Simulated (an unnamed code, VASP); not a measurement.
# Si5O in VASP and in the unnamed code

The input INCAR:

```
PREC = Accurate
ENCUT = 600
EDIFF = 1E-6
ISMEAR = 0
SIGMA = 0.1
LREAL = False
LASPH = True
NELM = 60
ALGO = Normal
ISIF = 3
LWAVE = False
LCHARG = False
GGA = PE
IBRION = 2
NSW = 100
EDIFFG = -0.01
```

KPOINTS

```
regular mesh
0
Gamma
  18 18 4
```

POSCAR

```
Si5O
1.0
    2.7810434760      0.0000000000      0.0000000000
   -1.3905217380      2.4084542992      0.0000000000
    0.0000000000      0.0000000000     11.6973227669
Si O
5 1
Direct
    0.6666666667      0.3333333333      0.8673575129
    0.0000000000      0.0000000000      0.6767303185
    0.6666666667      0.3333333333      0.5000000000
    0.0000000000      0.0000000000      0.3232696815
    0.6666666667      0.3333333333      0.1326424871
    0.0000000000      0.0000000000      0.0000000000
```

Input for the unnamed code:

```yaml
crystal:
  lattice:
    - [2.781043476, 0.0, 0.0]
    - [-1.390521738, 2.4084542992, 0.0]
    - [0.0, 0.0, 11.6973227669]
  atoms:
    - { symbol: Si, position: [0.6666666667, 0.3333333333, 0.8673575129] }
    - { symbol: Si, position: [0.0, 0.0, 0.6767303185] }
    - { symbol: Si, position: [0.6666666667, 0.3333333333, 0.5] }
    - { symbol: Si, position: [0.0, 0.0, 0.3232696815] }
    - { symbol: Si, position: [0.6666666667, 0.3333333333, 0.1326424871] }
    - { symbol: O, position: [0.0, 0.0, 0.0] }
basis:
  ecutwfc: 420
kpoints:
  mp_grid: { grid: [18, 18, 4] }
hamiltonian:
  xc: pbe
scf:
  occupations: { method: gaussian, width: 0.1 }
output:
  forces: true
  stress: true
  eigenvalues: true
  write_density: true
  write_potential: true
  elf: true
  volumetric_format: npy
relax:
  adjacent_minimum: "off"
  f_tol: 0.01
  max_steps: 80
  cell: { stress_tol: 0.05 }
```

Change from the starting cell: species swapped into the MgCd5 type (P-6m2, No. 187).

Alike in both runs: task relaxation of cell and atoms; functional PBE; k mesh 18 × 18 × 4; occupations gaussian, width 0.1 eV; no spin polarisation.

```csv
,VASP,unnamed code
version,VASP 6.6.1,unnamed code
potentials or method,"VASP PAW PBE potentials, release 64 (Si, O), cutoff 600 eV","scalar-relativistic, plane waves, PAW"
valence electrons in the cell,26,26
```

The unnamed code gave:

```
gap on the k mesh at the Fermi level, each at its own relaxed structure (eV) : none
relaxed volume (Å³/atom)                                                     : 12.89
relaxed cell length with the largest relative difference (Å)                 : 11.957
```

Estimate VASP's values.

gap on the k mesh at the Fermi level, each at its own relaxed structure (eV): none; relaxed volume (Å³/atom): 12.88; relaxed cell length with the largest relative difference (Å): 11.974.

A gap of «none» marks a metal or a gap that the smearing closes.

Noted on VASP's run: too few bands were computed for a metal, which may touch its energy and stress.

Time and hardware:

|  | VASP | unnamed code |
| --- | --- | --- |
| wall time | not given | 276 s |
| run on | 1 core | 1 thread |
| processor | Intel Xeon 6975P-C (Granite Rapids) | Intel Xeon at 2.5 GHz (Skylake/Cascade Lake) |
| launch command | `mpirun -np 1 vasp_std > vasp.out` | `dft run input.yaml --threads 1 --pin off --max-ram 2560MiB --backend cpu --events-out ev --progress --plain --runs-dir out` |

Each time is that of a single run on a host shared with other jobs, which can slow it. The unnamed code's time covers its whole relaxation, of 9 steps. The unnamed code was a development build. These times show the scale of the cost.

Checking the settings:

There is a warning in the output of the VASP run above:

```
Your highest band is occupied at some k-points! Unless you are
performing a calculation for an insulator or semiconductor, without
unoccupied bands, you have included TOO FEW BANDS!! Please increase
the parameter NBANDS in file INCAR to ensure that the highest band
is unoccupied at all k-points. It is always recommended to include
a few unoccupied bands to accelerate the convergence of
molecular-dynamics runs (even for insulators or semiconductors),
since the presence of unoccupied bands improves wavefunction
prediction and helps to suppress 'band-crossings'.
```

With 17 bands the highest one wasn't always empty. A run without an empty band can't tell whether further states should be occupied, and if they should, its results are off.

The run was repeated with this line in the INCAR, all else as before:

```
NBANDS = 24
```

The warning no longer appears.

|  | first run | second run |
| --- | --- | --- |
| relaxed volume per atom (Å³) | 12.88 | 12.88 |
| relaxed length of the third cell vector (Å) | 11.974 | 11.979 |

Here the values hardly move, which could only be known by checking.

Both runs used VASP 6.6.1, the later one in a build with local bug fixes.
